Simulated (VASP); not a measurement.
Crystal: Be2Al5.

```
Be Al
1.0
     4.63839    0.00000    0.00000
     0.00000    4.63839    0.00000
     0.00000    0.00000    4.88376
Be Al
2 5
Direct
  0.50000 0.00000 0.00000
  0.00000 0.50000 0.00000
  0.78107 0.78107 0.50000
  0.21893 0.21893 0.50000
  0.21893 0.78107 0.50000
  0.78107 0.21893 0.50000
  0.50000 0.50000 0.50000
```

The cell was generated, and may not be a known phase.

- Program: VASP 6.6.1
- Task: relaxation of cell and atoms
- Functional: PBE
- Potentials or basis: VASP PAW PBE potentials, release 64 (Be, Al)
- Cutoff: 600 eV
- k mesh: 4 × 4 × 4
- Occupations: gaussian, width 0.1 eV
- Spin: no spin polarisation

At the start: pressure 72.3 GPa; volume 15.01 Å³/atom.

Where does the relaxation end?

Over 22 steps the energy falls by 3257.8 meV/atom and the volume is 15.93 Å³/atom (+6.1 %); space group P4/mmm (No. 123, to 0.1 Å) before and after.

Step by step:
| step | energy change (eV) | largest force (eV/Å) | pressure (GPa) | volume (Å³) |
| --- | --- | --- | --- | --- |
| 1 | 0.0000 | 2.6460 | 72.26 | 105.07 |
| 2 | -15.6471 | 0.3002 | -8.59 | 226.96 |
| 3 | -17.8543 | 1.1797 | -3.38 | 169.96 |
| 4 | -17.8552 | 1.1125 | -4.78 | 175.19 |
| 5 | -17.8655 | 1.1527 | -4.07 | 172.43 |
| 6 | -18.9782 | 0.2382 | -4.96 | 160.54 |
| 7 | -20.6409 | 1.0632 | -4.46 | 137.70 |
| 8 | -18.0409 | 2.8430 | 39.86 | 88.75 |
| 9 | -20.6990 | 1.3291 | -3.59 | 132.26 |
| 10 | -21.2735 | 1.8183 | 2.31 | 113.79 |
| 11 | -22.3530 | 1.2712 | 3.19 | 109.54 |
| 12 | -22.4097 | 1.1561 | 3.99 | 108.57 |
| 13 | -22.1972 | 0.8967 | 7.52 | 106.46 |
| 14 | -22.4152 | 1.1016 | 4.41 | 108.28 |
| 15 | -22.6531 | 0.5717 | -1.95 | 116.17 |
| 16 | -22.6546 | 0.5365 | -2.36 | 116.84 |
| 17 | -22.7594 | 0.2840 | -1.31 | 114.29 |
| 18 | -22.7942 | 0.0549 | 0.03 | 111.77 |
| 19 | -22.7945 | 0.0176 | -0.11 | 112.01 |
| 20 | -22.8027 | 0.0801 | 0.05 | 111.34 |
| 21 | -22.8040 | 0.0629 | 0.00 | 111.51 |
| 22 | -22.8048 | 0.0233 | -0.02 | 111.52 |

Final structure:
```
CELL_PARAMETERS angstrom
6.53999 0.00000 0.00000
0.00000 6.53999 0.00000
0.00000 0.00000 2.60737
ATOMIC_POSITIONS crystal
Be 0.50000 0.00000 0.00000
Be 0.00000 0.50000 0.00000
Al 0.79073 0.79073 0.50000
Al 0.20927 0.20927 0.50000
Al 0.20927 0.79073 0.50000
Al 0.79073 0.20927 0.50000
Al 0.50000 0.50000 0.50000
```

Caveat: the highest band isn't always empty, so the run may have too few bands; a cell axis changed by over 15 % at a fixed basis, so the end point is rough.

Run time: the PBE cell relaxation behind this (7 atoms in its input) needed 3.5 min of wall time on one MPI rank of AMD EPYC 9R45 (Zen 5). Launch command: `mpirun -np 1 vasp_std > vasp.out`. The host was shared, so the time is rough.

Refining the calculation:

There is a warning in the output of the VASP run above:

```
Your highest band is occupied at some k-points! Unless you are
performing a calculation for an insulator or semiconductor, without
unoccupied bands, you have included TOO FEW BANDS!! Please increase
the parameter NBANDS in file INCAR to ensure that the highest band
is unoccupied at all k-points. It is always recommended to include
a few unoccupied bands to accelerate the convergence of
molecular-dynamics runs (even for insulators or semiconductors),
since the presence of unoccupied bands improves wavefunction
prediction and helps to suppress 'band-crossings'.
```

With 13 bands the highest one wasn't always empty. A run without an empty band can't tell whether further states should be occupied, and if they should, its results are off.

The run was repeated with this line in the INCAR, and nothing else changed:

```
NBANDS = 19
```

The warning no longer appears.

|  | first run | second run |
| --- | --- | --- |
| relaxed volume per atom (Å³) | 15.93 | 15.97 |
| relaxed length of the first cell vector (Å) | 6.540 | 6.543 |
| relaxed length of the third cell vector (Å) | 2.607 | 2.611 |

Here the values hardly move, which could only be known by checking.

Both runs used VASP 6.6.1, the later one in a build with local bug fixes. The second took 7.3 min on one core of an Intel Xeon Platinum 8375C, on a shared host.
